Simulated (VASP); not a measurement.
The system is MgSiN.

```
Mg Si N
1.0
     3.38782    0.00000    0.00000
    -1.69391    2.93394    0.00000
     0.00000    0.00000    3.45959
Mg Si N
1 1 1
Cartesian
  0.0000 0.0000 0.0000
  0.0000 1.9560 0.0000
  1.6939 0.9780 1.7298
```

- Program: VASP 6.6.1
- Task: relaxation of cell and atoms
- Functional: PBE
- Potentials or basis: VASP PAW PBE potentials, release 64 (Mg_sv, Si, N)
- Cutoff: 600 eV
- k mesh: 6 × 6 × 6
- Occupations: gaussian, width 0.1 eV
- Spin: no spin polarisation

At the start: pressure 67.7 GPa; volume 11.46 Å³/atom.

Question: How do energy, volume and symmetry change on relaxing?

Answer: Over 14 steps the energy falls by 1549.1 meV/atom and the volume is 13.44 Å³/atom (+17.2 %); space group P-6m2 (No. 187, to 0.05 Å).

The path:
| step | energy change (eV) | largest force (eV/Å) | pressure (GPa) | volume (Å³) |
| --- | --- | --- | --- | --- |
| 1 | 0.0000 | 0.0000 | 67.67 | 34.39 |
| 2 | -1.4152 | 0.0000 | -45.19 | 61.43 |
| 3 | -4.2631 | 0.0000 | -7.30 | 48.51 |
| 4 | -4.2700 | 0.0000 | -5.32 | 47.90 |
| 5 | -4.2689 | 0.0000 | -4.36 | 47.62 |
| 6 | -4.4528 | 0.0000 | -2.13 | 44.94 |
| 7 | -4.5502 | 0.0000 | 0.69 | 42.54 |
| 8 | -4.5756 | 0.0000 | 9.65 | 37.74 |
| 9 | -4.5861 | 0.0000 | 3.85 | 40.56 |
| 10 | -4.5986 | 0.0000 | 6.21 | 39.27 |
| 11 | -4.5817 | 0.0000 | -3.21 | 40.18 |
| 12 | -4.6437 | 0.0000 | 1.62 | 39.72 |
| 13 | -4.6437 | 0.0000 | 1.74 | 39.71 |
| 14 | -4.6474 | 0.0000 | 0.20 | 40.31 |

Final structure:
```
Mg Si N
1.0
     4.12597    0.00000    0.00000
    -2.06298    3.57319    0.00000
     0.00000    0.00000    2.73410
Mg Si N
1 1 1
Cartesian
  0.0000 0.0000 0.0000
  0.0000 2.3821 2.7341
  2.0630 1.1911 1.3671
```

Caveat: the cutoff is under 1.25 times the usual one of these potentials, so pressure, stress and relaxed cells hold a basis-set (Pulay) error; the volume moved by over 15 % at a fixed basis, so the end points are rough.

A closer look at the VASP input:

There is a fault in the input of the VASP run above. ENCUT = 600 eV leaves little margin over the default cutoff (ENMAX) of the Mg_sv potential. An incomplete basis shows most in the stress, where it acts as a false pressure (Pulay stress), and so also in a relaxed cell. The usual choice for stresses is about 1.3 times the largest ENMAX.

The run was repeated with this line in the INCAR, and nothing else changed:

```
ENCUT = 650
```

|  | first run | second run |
| --- | --- | --- |
| relaxed volume per atom (Å³) | 13.44 | 13.88 |
| relaxed length of the first cell vector (Å) | 4.126 | 4.190 |
| relaxed length of the third cell vector (Å) | 2.734 | 2.738 |

With the change the relaxed volume per atom grows by 0.44 Å³ (3.3 %). As far as this setting goes, the second run's values are the better ones. But the second run ends far from its input cell, whose plane waves it kept, so it should be relaxed again from there. The other settings and the input cell are as before, and weren't tested.

Both runs used VASP 6.6.1, the later one in a build with local bug fixes that don't change this comparison. The second took 114 s on one core of an Intel Xeon 6975P-C, on a shared host.

The run was started with:

```sh
cat potpaw_PBE.64/Mg_sv/POTCAR potpaw_PBE.64/Si/POTCAR potpaw_PBE.64/N/POTCAR > POTCAR
mpirun -np 1 vasp_std > vasp.out
```
